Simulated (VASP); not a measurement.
Write the native input for VASP 6.6.1 that does the following.

```yaml
Task: single point
Functional: PBE
Potentials_or_basis: VASP PAW PBE potentials, release 64 (Fe)
Cutoff: 520 eV
k_mesh: 2 × 2 × 2
Occupations: fermi-dirac, width 0.17 eV
Spin: no spin polarisation
Dipole_correction: no
Further_INCAR_settings: LREAL = Auto; ALGO = Fast; EDIFF = 1e-06; NBANDS = 78
```

The structure of Fe lies in POSCAR:

```
Fe
1.0
    6.0137380000      0.0000000000      0.0000000000
    0.0000000000      6.0137380000      0.0000000000
    0.0000000000      0.0000000000      6.0137380000
Fe
16
Direct
    0.0238786592      0.0651508263      0.0674123149
    0.5525348793     -0.0598961910     -0.0568032728
   -0.0199044255      0.4303978657      0.1256955325
    0.0182914520      0.0075493811      0.5231355274
    0.3554361697      0.2527712381      0.1701437608
    0.5845449203      0.5478123590      0.0057202359
    0.5230357558     -0.0055206928      0.5409447502
    0.6925476301      0.2170363923      0.3210981257
   -0.0392933646      0.4695914588      0.5154032317
    0.2252675457      0.7520447349      0.2363421885
    0.2982670678      0.2303891523      0.7893759256
    0.4553573834      0.4764923247      0.4867355379
    0.7857508924      0.8111926393      0.2593229037
    0.7870312940      0.1989943692      0.7549879958
    0.2531703243      0.7579645139      0.8177609334
    0.8130716702      0.7988542234      0.7450773546
```

The cell was built by a generator and needn't be a form met in nature.

These files were run (other wordings do the same):

INCAR

```
PREC = Accurate
ENCUT = 520
EDIFF = 1E-6
ISMEAR = -1
SIGMA = 0.17
LREAL = Auto
LASPH = True
NELM = 100
ALGO = Fast
ISIF = 2
LWAVE = False
LCHARG = False
GGA = PE
NBANDS = 78
```

KPOINTS

```
Automatic mesh
0
Gamma
  2 2 2
```

Potentials or basis: VASP PAW PBE potentials, release 64 (Fe).

Run with:

```bash
$ cat potpaw_PBE.64/Fe/POTCAR > POTCAR
$ mpirun -np 1 vasp_std > vasp.out
```

It gave:

```
Pressure               : -24.5 GPa
Largest force          : 2.280 eV/Å
Band gap on the k mesh : none (metal or under the smearing width)
```

Caveat: the k mesh is coarse (spacing up to 0.52 Å⁻¹), so the values aren't converged; so large a pressure means that the cell lies far from this level's equilibrium, or that cutoff or potentials fall short; the run has no spin polarisation; forces of over 1 eV/Å show positions far from the minimum, so gaps and moduli don't describe the material at rest.

It took 8 min on 1 thread of Intel(R) Xeon(R) 6975P-C (Granite Rapids), with other jobs on the host, peak memory 0.38 GiB.

A second look at the settings:

There is a warning in the output of the VASP run above:

```
Your highest band is occupied at some k-points! Unless you are
performing a calculation for an insulator or semiconductor, without
unoccupied bands, you have included TOO FEW BANDS!! Please increase
the parameter NBANDS in file INCAR to ensure that the highest band
is unoccupied at all k-points. It is always recommended to include
a few unoccupied bands to accelerate the convergence of
molecular-dynamics runs (even for insulators or semiconductors),
since the presence of unoccupied bands improves wavefunction
prediction and helps to suppress 'band-crossings'.
```

With 78 bands the highest one wasn't always empty. A run without an empty band can't tell whether further states should be occupied, and if they should, its results are off.

The run was repeated with this line in the INCAR, and nothing else changed:

```
NBANDS = 110
```

The warning no longer appears.

|  | first run | second run |
| --- | --- | --- |
| energy per atom, σ → 0 (eV) | -7.3073 | -7.3044 |
| pressure (GPa) | -24.50 | -24.38 |
| largest force on an atom (eV/Å) | 2.280 | 2.284 |

With the change the energy per atom rises by 0.0029 eV. As far as this setting goes, the second run's values are the better ones. The other settings and the input cell are as before, and weren't tested.

Both runs used VASP 6.6.1, the later one in a build with local bug fixes that don't change this comparison. The second took 12 min on one core of an Intel Xeon Platinum 8259CL, on a shared host.
